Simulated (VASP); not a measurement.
A run of VASP 6.6.1 is set up as follows.

The input POSCAR:

```
SiGe
1.0
    3.9252813494      0.0000000000      0.0000000000
    0.0000000000      3.9305886230      0.0000000000
    0.0000000000      0.0000000000      5.5368564565
Si Ge
2 2
Direct
    0.7500000000      0.0000000000      0.8799877307
    0.2500000000      0.0000000000      0.1200122693
    0.2500000000      0.5000000000      0.3693836834
    0.7500000000      0.5000000000      0.6306163166
```

INCAR.step1

```
SYSTEM = SiGe
  PREC = Accurate
  ENCUT = 500
  EDIFF = 1E-8
  ISMEAR = 0
  SIGMA = 0.01
  LREAL = .False.
  LASPH = .True.
  NELM = 60
  ALGO = Normal
  LWAVE = .True.
  LCHARG = .False.
  GGA = PE
```

The input INCAR.step2:

```
SYSTEM = SiGe
  PREC = Accurate
  ENCUT = 500
  EDIFF = 1E-8
  ISMEAR = 0
  SIGMA = 0.01
  LREAL = .False.
  LASPH = .True.
  NELM = 1
  ALGO = Exact
  LWAVE = .True.
  LCHARG = .False.
  GGA = PE
  NBANDS = 339
  LOPTICS = .True.
  ISTART = 1
```

Contents of INCAR.step3:

```
SYSTEM = SiGe
  PREC = Accurate
  ENCUT = 500
  EDIFF = 1E-8
  ISMEAR = 0
  SIGMA = 0.01
  LREAL = .False.
  LASPH = .True.
  ALGO = EVGW0
  LWAVE = .False.
  LCHARG = .False.
  GGA = PE
  NELMGW = 1
  NBANDS = 339
  ENCUTGW = 140.0
  NOMEGA = 96
  PRECFOCK = Fast
  ISTART = 1
  NBANDSGW = 26
  OMEGAMAX = 30
```

File KPOINTS:

```
Automatic mesh
0
Gamma
  4 4 2
  0 0 0
```

Potentials or basis: VASP PAW PBE potentials, release 64 (Si_GW, Ge_d_GW).

Run with:

```sh
$ cat potpaw_PBE.64/Si_GW/POTCAR potpaw_PBE.64/Ge_d_GW/POTCAR > POTCAR
$ cp INCAR.step1 INCAR
$ mpirun -np 1 vasp_std > vasp.out
$ cp INCAR.step2 INCAR
$ mpirun -np 1 vasp_std > vasp.out
$ cp INCAR.step3 INCAR
$ mpirun -np 1 vasp_std > vasp.out
```

(1) Estimate the quasiparticle gap.

(2) What does it give for the least direct quasiparticle gap?

(3) What does it give for the band gap of the starting levels on the mesh?

(4) Estimate the least direct gap of the starting levels on the mesh.

## Answers

(1) 0.85 eV.

(2) 1.05 eV.

(3) 0.37 eV.

(4) 0.58 eV.

Caveat: the k points lie up to 0.57 Å⁻¹ apart; screening cutoff and mesh are small and nothing is extrapolated, so the quasiparticle values aren't converged.

Time and hardware: the VASP run behind this (4 atoms in its input) took 43 min of wall time on one MPI rank of Intel Xeon Platinum 8259CL (Skylake/Cascade Lake). The host was shared with other jobs, which can slow a run.

A second look at the settings:

There is a warning in the output of the VASP run above:

```
Automatic setting of frequency mesh for GW failed. Frequency mesh
properly not suitable for determining QP energies. Consider
increasing number of kpoints.
```

The frequency grid, with NOMEGA = 96 and OMEGAMAX = 30, is too coarse for a Kohn–Sham gap of 0.37 eV. The warning speaks of k-points, but it appears when OMEGAMAX/NOMEGA is more than about half the Kohn–Sham gap, and a denser frequency grid ends it on the same k mesh.

So the calculation was run again with this line in the INCAR, all else as before:

```
NOMEGA = 192
```

The warning no longer appears. A third run, with NOMEGA = 288, tests whether that is enough.

|  | first run | second run | third run |
| --- | --- | --- | --- |
| quasiparticle gap (eV) | 0.85 | 0.83 | 0.83 |
| least direct quasiparticle gap (eV) | 1.05 | 1.03 | 1.03 |

Here the coarse grid did little harm: the three values of the gap lie within 0.02 eV, and those of the direct gap within 0.02 eV. That could only be known by checking. The k mesh, the bands and the response cutoff are unchanged, so this says nothing about their convergence.

All runs used VASP 6.6.1, the later ones in a build with local bug fixes that don't change this comparison. The second took 27 min on one core of an Intel Xeon 6975P-C, on a shared host.
